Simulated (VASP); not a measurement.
A run of VASP 6.6.1 is set up as follows.

INCAR

```
ALGO     = Normal         # electronic algorithm
EDIFF    = 1E-8           # SCF threshold, eV
ENCUT    = 520            # plane-wave cutoff, eV
ISIF     = 2              # what is computed and relaxed
ISMEAR   = 0              # smearing method
LASPH    = True           # aspherical terms in the spheres
LCALCEPS = True         
LCHARG   = False          # write CHGCAR
LMIXTAU  = True         
LREAL    = False          # projectors in reciprocal space
LWAVE    = False          # write WAVECAR
METAGGA  = R2SCAN         # meta-GGA
NELM     = 80             # most SCF steps
PREC     = Accurate       # precision mode
SIGMA    = 0.01           # smearing width, eV
```

KPOINTS

```
k-points
0
Gamma
  8 8 8
```

POSCAR

```
SiC
1.0
    0.0000000000      2.1344913040      2.1344913040
    2.1344913040      0.0000000000      2.1344913040
    2.1344913040      2.1344913040      0.0000000000
Si C
1 1
Direct
    0.0000000000      0.0000000000      0.0000000000
    0.2500000000      0.2500000000      0.2500000000
```

Potentials or basis: VASP PAW PBE potentials, release 64 (Si, C).

Launch:

```sh
$ cat potpaw_PBE.64/Si/POTCAR potpaw_PBE.64/C/POTCAR > POTCAR
$ mpirun -np 1 vasp_std > vasp.out
```

Q: Estimate the electronic dielectric tensor (diagonal).

A: 6.34.

Q: Predict the Born charges (mean of the diagonal).

A: Si +2.74; C -2.74 e.

Q: What does it give for the band gap on the k mesh?

A: 1.68 eV (least direct gap 5.14 eV).

Dipole moments of the cell (e·Å, modulo the quantum; the electronic one includes what the last applied field induces): ionic 4.269, 4.269, 4.269; electronic 0.002, 0.002, 0.008

Caveat: the cell differs from its parent crystal (strain -2.0%). A k mesh can miss the band edges.

The VASP run behind this (2 atoms in its input) took 27 min of wall time on one MPI rank of AMD EPYC 7R43 (Zen 3). The host was shared with other jobs, which can slow a run.

Follow-up:

There is a warning in the output of the VASP run above:

```
One or more components of EFIELD_PEAD are too large for comfort. In
all probability, you are too near to the onset of Zener tunneling.
Possible SOLUTIONS:
) Choose a smaller electric field.
) Use a less dense grid of k-points.
```

The finite field is too strong for this gap and k mesh. Near the onset of Zener tunnelling the polarised state is no longer stable, and the response needn't be linear. A weaker field also needs a tight EDIFF, as the signal shrinks with it.

The run was repeated with this line in the INCAR, and nothing else changed:

```
EFIELD_PEAD = 0.002 0.002 0.002
```

The warning no longer appears.

|  | first run | second run |
| --- | --- | --- |
| electronic dielectric constant, mean of the diagonal | 6.34 | 6.54 |
| largest Born charge in size, mean of the diagonal (e) | 2.74 | 2.83 |

With the change the largest Born charge rises by 0.09 e and the dielectric constant rises by 0.20 (3.2 %). The weaker field's signal is nearer the noise of the electronic convergence, so the difference is a guide to the uncertainty rather than a correction.

Both runs used VASP 6.6.1, the later one in a build with local bug fixes that don't change this comparison. The second took 5.3 min on one core of an Intel Xeon Platinum 8259CL, on a shared host.
